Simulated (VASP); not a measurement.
Runs of VASP 6.6.1 on Si3Ge. The structure is that of space group P4/mmm (No. 123), or close to it. The cells are those of the table. 

| task | cell | k mesh | cutoff (eV) | gap on the mesh (eV) | pressure (GPa) | relaxed volume (Å³/atom) |
| --- | --- | --- | --- | --- | --- | --- |
| single point | a = 4.234, b = 4.234, c = 3.598 Å, 4 atoms | 4 × 4 × 4 | 520 | none | 0.0 | - |
| relaxation of cell and atoms | relaxed from a = 4.234, b = 4.234, c = 3.598 Å, 4 atoms | 4 × 4 × 6 | 600 | - | -0.1 | 16.01 |
| single point | a = 4.746, b = 4.746, c = 2.812 Å, 4 atoms | 12 × 12 × 14 | 520 | none | 0.0 | - |
| relaxation of cell and atoms | relaxed from a = 4.256, b = 4.256, c = 3.529 Å, 4 atoms | 12 × 12 × 14 | 600 | - | 0.0 | (a) |
| single point | a = 4.256, b = 4.256, c = 3.529 Å, 4 atoms | 4 × 4 × 6 | 520 | none | 0.0 | - |

Alike in all rows: level PBE; potentials or basis VASP PAW PBE potentials, release 64 (Si, Ge_d); no spin polarisation; smearing gaussian 0.1 eV.

Problem. Estimate the missing entries.

Solution. (a) 15.90.

Caveats: some runs use coarse meshes; the highest band isn't always empty, so the run may have too few bands (at least some runs).

A k mesh can miss the band edges, and the runs leave out spin-orbit coupling on Ge.

A gap of «none» marks levels without a gap at the run's occupations.

Wall times with 4 atoms in the input: PBE single point (3 runs), 18 s to 3.2 min each; PBE cell relaxation (2 runs), 52 s to 39 min each. They ran on one MPI rank of Intel Xeon Platinum 8375C (Ice Lake). Launch command: `mpirun -np 1 vasp_std > vasp.out`. Each time covers all that its run computed. The hosts were shared with other jobs.

A second look at the settings:

There is a warning in the output of one of the VASP runs behind these results (Si3Ge, PBE, 4×4×6 mesh):

```
Your highest band is occupied at some k-points! Unless you are
performing a calculation for an insulator or semiconductor, without
unoccupied bands, you have included TOO FEW BANDS!! Please increase
the parameter NBANDS in file INCAR to ensure that the highest band
is unoccupied at all k-points. It is always recommended to include
a few unoccupied bands to accelerate the convergence of
molecular-dynamics runs (even for insulators or semiconductors),
since the presence of unoccupied bands improves wavefunction
prediction and helps to suppress 'band-crossings'.
```

With 17 bands the highest one wasn't always empty. A run without an empty band can't tell whether further states should be occupied, and if they should, its results are off.

So the calculation was run again with this line in the INCAR, and nothing else changed:

```
NBANDS = 24
```

The warning no longer appears.

|  | first run | second run |
| --- | --- | --- |
| relaxed volume per atom (Å³) | 16.01 | 16.00 |
| relaxed length of the first cell vector (Å) | 4.256 | 4.255 |

Here the values hardly move, which could only be known by checking.

Both runs used VASP 6.6.1, the later one in a build with local bug fixes. The second took 37 s on one core of an Intel Xeon 6975P-C, on a shared host.
